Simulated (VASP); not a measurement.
# Eu3Ag (Pm-3m) in VASP: single point with LDA

Aim: the single point of Eu3Ag with LDA.

All numbers are computed with VASP 6.6.1; they aren't measurements. Logs are shortened: lines on timing, memory, paths and dates and some standing lists are left out, and cuts for length are marked.

**1. The cell of the first run**

Symmetry: Pm-3m, No. 221, cubic system. The conventional cell has a = 5.498 Å, b = 5.498 Å, c = 5.498 Å, α = 90.00°, β = 90.00°, γ = 90.00°. Eu (site symmetry 4/mmm) has 8 Eu at 3.89 Å and 4 Ag at 3.89 Å within 5.1 Å. Within 5.1 Å of Ag (site symmetry m-3m) lie 12 Eu at 3.89 Å.

**2. Single point, LDA, collinear spin, ferromagnetic start (41.54 Å³/atom)**

INCAR reads:

```
SYSTEM = Eu3Ag
ALGO = Normal
EDIFF = 1E-6
ENCUT = 520
GGA = CA
ISIF = 2
ISMEAR = -1
ISPIN = 2
LASPH = .True.
LCHARG = .True.
LELF = .True.
LMAXMIX = 6
LORBIT = 11
LREAL = .False.
LVHAR = .True.
LWAVE = .False.
MAGMOM = 7 7 7 0
NBANDS = 43
NELM = 150
PREC = Accurate
SIGMA = 0.08
```

KPOINTS reads:

```
k-points
0
Gamma
  6 6 6
  0 0 0
```

POSCAR reads:

```
Eu3Ag
1.0
    5.4978350980      0.0000000000      0.0000000000
    0.0000000000      5.4978350980      0.0000000000
    0.0000000000      0.0000000000      5.4978350980
Eu Ag
3 1
Direct
    0.0000000000      0.5000000000      0.5000000000
    0.5000000000      0.0000000000      0.5000000000
    0.5000000000      0.5000000000      0.0000000000
    0.0000000000      0.0000000000      0.0000000000
```

Potentials or basis: VASP PAW PBE potentials, release 64 (Eu, Ag).

On the command line:

```bash
cat potpaw_PBE.64/Eu/POTCAR potpaw_PBE.64/Ag/POTCAR > POTCAR
mpirun -np 1 vasp_std > vasp.out
```

OUTCAR:

```text
SYSTEM = Eu3Ag
   EDIFF = 1E-6
   ENCUT = 520
   GGA = CA
   ISIF = 2
   ISMEAR = -1
   ISPIN = 2
   LASPH = .True.
   LORBIT = 11
   LREAL = .False.
   NELM = 150
   PREC = Accurate

 ion  position               nearest neighbor table
   1  0.000  0.500  0.500-
   2  0.500  0.000  0.500-
   3  0.500  0.500  0.000-
   4  0.000  0.000  0.000-

  LATTYP: Found a simple cubic cell.
 ALAT       =     5.4978350980

  Lattice vectors:

 A1 = (   5.4978350980,   0.0000000000,   0.0000000000)
 A2 = (   0.0000000000,   5.4978350980,   0.0000000000)
 A3 = (   0.0000000000,   0.0000000000,   5.4978350980)

Analysis of symmetry for initial positions (statically):
=====================================================================
 Subroutine PRICEL returns:
 Original cell was already a primitive cell.

 Routine SETGRP: Setting up the symmetry group for a
 simple cubic supercell.

 Subroutine GETGRP returns: Found 48 space group operations
 (whereof 48 operations were pure point group operations)
 out of a pool of 48 trial point group operations.

The static configuration has the point symmetry O_h .

Analysis of symmetry for dynamics (positions and initial velocities):
=====================================================================
 Subroutine PRICEL returns:
 Original cell was already a primitive cell.

 Routine SETGRP: Setting up the symmetry group for a
 simple cubic supercell.

 Subroutine GETGRP returns: Found 48 space group operations
 (whereof 48 operations were pure point group operations)
 out of a pool of 48 trial point group operations.

The dynamic configuration has the point symmetry O_h .

Analysis of structural, dynamic, and magnetic symmetry:
=====================================================================
 Subroutine PRICEL returns:
 Original cell was already a primitive cell.

 Routine SETGRP: Setting up the symmetry group for a
 simple cubic supercell.

 Subroutine GETGRP returns: Found 48 space group operations
 (whereof 48 operations were pure point group operations)
 out of a pool of 48 trial point group operations.

The overall configuration has the point symmetry O_h .

 Subroutine INISYM returns: Found 48 space group operations
 (whereof 48 operations are pure point group operations),
 and found     1 'primitive' translations

[... 121 lines left out ...]
   IVDW    =     0    specifies the selected vdW correction
   LEPSILON=     F    determine dielectric tensor
   LRPA    =     F    only Hartree local field effects (RPA)
 spin polarized calculation
  energy-cutoff  :      520.00
  volume of cell :      166.18
 maximum number of plane-waves:      4500
 NGX is ok and might be reduce to    42
   NGX = 21   NGY = 21   NGZ = 21

 number of electron      61.9999994 magnetization      22.0377040

 Free energy of the ion-electron system (eV)
  ---------------------------------------------------
  ext. energy  EPLUGINS =         0.00000000
  ---------------------------------------------------
  free energy    TOTEN  =       -37.01853844 eV

  energy without entropy =      -36.89803227  energy(sigma->0) =      -36.95828535

 E-fermi :   1.8411     XC(G=0):  -8.9146

 val. band max:        1.8171534365   @ k =   0.5000   0.0000   0.0000
 cond. band min:       1.8562156380   @ k =   0.1667   0.1667   0.0000
 fundamental gap:      0.0390622015
 Fermi energy:         1.8410824230

 spin component 1

 k-point     1 :       0.0000    0.0000    0.0000
  band No.  band energies     occupation
      1     -39.6916      1.00000
      2     -39.6566      1.00000
      3     -39.6566      1.00000
      4     -18.7672      1.00000
      5     -18.7672      1.00000
      6     -18.7672      1.00000
[... 909 lines left out ...]
     42       1.4657      0.99091
     43       2.2835      0.00395
 Fermi energy:         1.8410824230

 spin component 2

 k-point     1 :       0.0000    0.0000    0.0000
  band No.  band energies     occupation
      1     -36.8355      1.00000
      2     -36.7910      1.00000
      3     -36.7910      1.00000
      4     -16.6440      1.00000
      5     -16.6440      1.00000
      6     -16.6440      1.00000
[... 909 lines left out ...]
     42       5.8413      0.00000
     43       5.8581      0.00000

------------------------ aborting loop because EDIFF is reached ----------------------------------------

  FORCE on cell =-STRESS in cart. coord.  units (eV):
  Direction    XX          YY          ZZ          XY          YZ          ZX
  --------------------------------------------------------------------------------------
  -------------------------------------------------------------------------------------
  Total       -5.8004473     -5.8004473     -5.8004473     -0.0000000     -0.0000000      0.0000000
  in kB      -55.9238344    -55.9238344    -55.9238344     -0.0000000     -0.0000000      0.0000000
  external PRESSURE =     -55.9238344 kB  Pullay stress =       0.0000000 kB

 VOLUME and BASIS-vectors are now :
 -----------------------------------------------------------------------------
  energy-cutoff  :      520.00
  volume of cell :      166.18
      direct lattice vectors                 reciprocal lattice vectors
     5.497835098  0.000000000  0.000000000     0.181889777  0.000000000  0.000000000
     0.000000000  5.497835098  0.000000000     0.000000000  0.181889777  0.000000000
     0.000000000  0.000000000  5.497835098     0.000000000  0.000000000  0.181889777

 POSITION                                       TOTAL-FORCE (eV/Angst)
 -----------------------------------------------------------------------------------
      0.00000      2.74892      2.74892         0.000000      0.000000      0.000000
      2.74892      0.00000      2.74892         0.000000      0.000000      0.000000
      2.74892      2.74892      0.00000         0.000000      0.000000      0.000000
      0.00000      0.00000      0.00000         0.000000      0.000000      0.000000
 -----------------------------------------------------------------------------------
    total drift:                                0.000000     -0.000000     -0.000000

  FREE ENERGIE OF THE ION-ELECTRON SYSTEM (eV)
  ---------------------------------------------------
  free  energy   TOTEN  =       -37.0185384356 eV

  energy  without entropy=      -36.8980322739  energy(sigma->0) =      -36.95828535

 total charge

# of ion       s       p       d       f       tot
--------------------------------------------------
    1        2.072   5.660   0.252   6.678  14.662
    2        2.072   5.660   0.252   6.678  14.662
    3        2.072   5.660   0.252   6.678  14.662
    4        0.454   0.125   9.135   0.000   9.714
--------------------------------------------------
tot          6.671  17.104   9.891  20.035  53.700

 magnetization (x)

# of ion       s       p       d       f       tot
--------------------------------------------------
    1        0.005  -0.077   0.126   6.675   6.729
    2        0.005  -0.077   0.126   6.675   6.729
    3        0.005  -0.077   0.126   6.675   6.729
    4       -0.018   0.025   0.001   0.000   0.008
--------------------------------------------------
tot         -0.005  -0.206   0.379  20.025  20.194
```

stdout:

```text
POSCAR found type information on POSCAR EuAg
 POSCAR found :  2 types and       4 ions
 scaLAPACK will be used
 -----------------------------------------------------------------------------
[... 29 lines left out ...]
|     a few unoccupied bands to accelerate the convergence of                 |
|     molecular-dynamics runs (even for insulators or semiconductors),        |
|     since the presence of unoccupied bands improves wavefunction            |
|     prediction and helps to suppress 'band-crossings'.                      |
|                                                                             |
 -----------------------------------------------------------------------------
```

Run time: 35 min. Hardware: 1 thread of AMD EPYC 7R43 (Zen 3), shared host; peak memory 0.33 GiB.

What came out:

```
Free energy                                           : -37.0185 eV
Pressure                                              : -5.6 GPa
Net moment                                            : 22.04 μB per cell
Site moments                                          : Eu +6.73; Ag +0.01 μB
Valence electrons inside the program's atomic spheres : Eu 14.66; Ag 9.71
```

Levels at points of the mesh, in eV from the Fermi level:
Spin up:
```
           k point  band 39  band 40  band 41  band 42  band 43
(0.00, 0.00, 0.00)    -0.40    -0.40    -0.15    -0.15     0.04
(0.50, 0.00, 0.00)    -0.42    -0.41    -0.37     0.19     0.19
(0.50, 0.50, 0.00)    -0.42    -0.42    -0.40    -0.40     0.22
(0.50, 0.50, 0.50)    -0.40    -0.40    -0.40    -0.38     0.44
```
Spin down:
```tsv
k point	band 18	band 19	band 20	band 21	band 22	band 23
(0.00, 0.00, 0.00)	-3.92	-1.24	0.50	0.50	0.86	0.86
(0.50, 0.00, 0.00)	-2.61	-2.18	-0.02	0.74	0.74	1.05
(0.50, 0.50, 0.00)	-1.99	-1.00	-1.00	-0.27	0.63	1.26
(0.50, 0.50, 0.50)	-2.23	-0.38	-0.38	-0.38	0.82	0.82
```

Caveat: the highest band isn't always empty, so the run may have too few bands; the cell stands under tension; the PAW data sets were made with another functional, which shifts forces and pressure a little; spin-orbit coupling is left out, which moves the levels of the heavy elements; semilocal functionals describe open f shells poorly, which spoils levels, moments and volumes.

Checking the settings:

There is a warning in the output of the VASP run above:

```
Your highest band is occupied at some k-points! Unless you are
performing a calculation for an insulator or semiconductor, without
unoccupied bands, you have included TOO FEW BANDS!! Please increase
the parameter NBANDS in file INCAR to ensure that the highest band
is unoccupied at all k-points. It is always recommended to include
a few unoccupied bands to accelerate the convergence of
molecular-dynamics runs (even for insulators or semiconductors),
since the presence of unoccupied bands improves wavefunction
prediction and helps to suppress 'band-crossings'.
```

With 43 bands the highest one wasn't always empty. A run without an empty band can't tell whether further states should be occupied, and if they should, its results are off.

The run was repeated with this line in the INCAR, all else as before:

```
NBANDS = 61
```

The warning no longer appears.

|  | first run | second run |
| --- | --- | --- |
| energy per atom, σ → 0 (eV) | -9.2396 | -9.2389 |
| pressure (GPa) | -5.59 | -5.57 |
| size of the cell's net moment (μB) | 22.04 | 22.07 |

Here the values hardly move, which could only be known by checking.

Both runs used VASP 6.6.1, the later one in a build with local bug fixes. The second took 5.5 min on one core of an Intel Xeon 6975P-C, on a shared host.
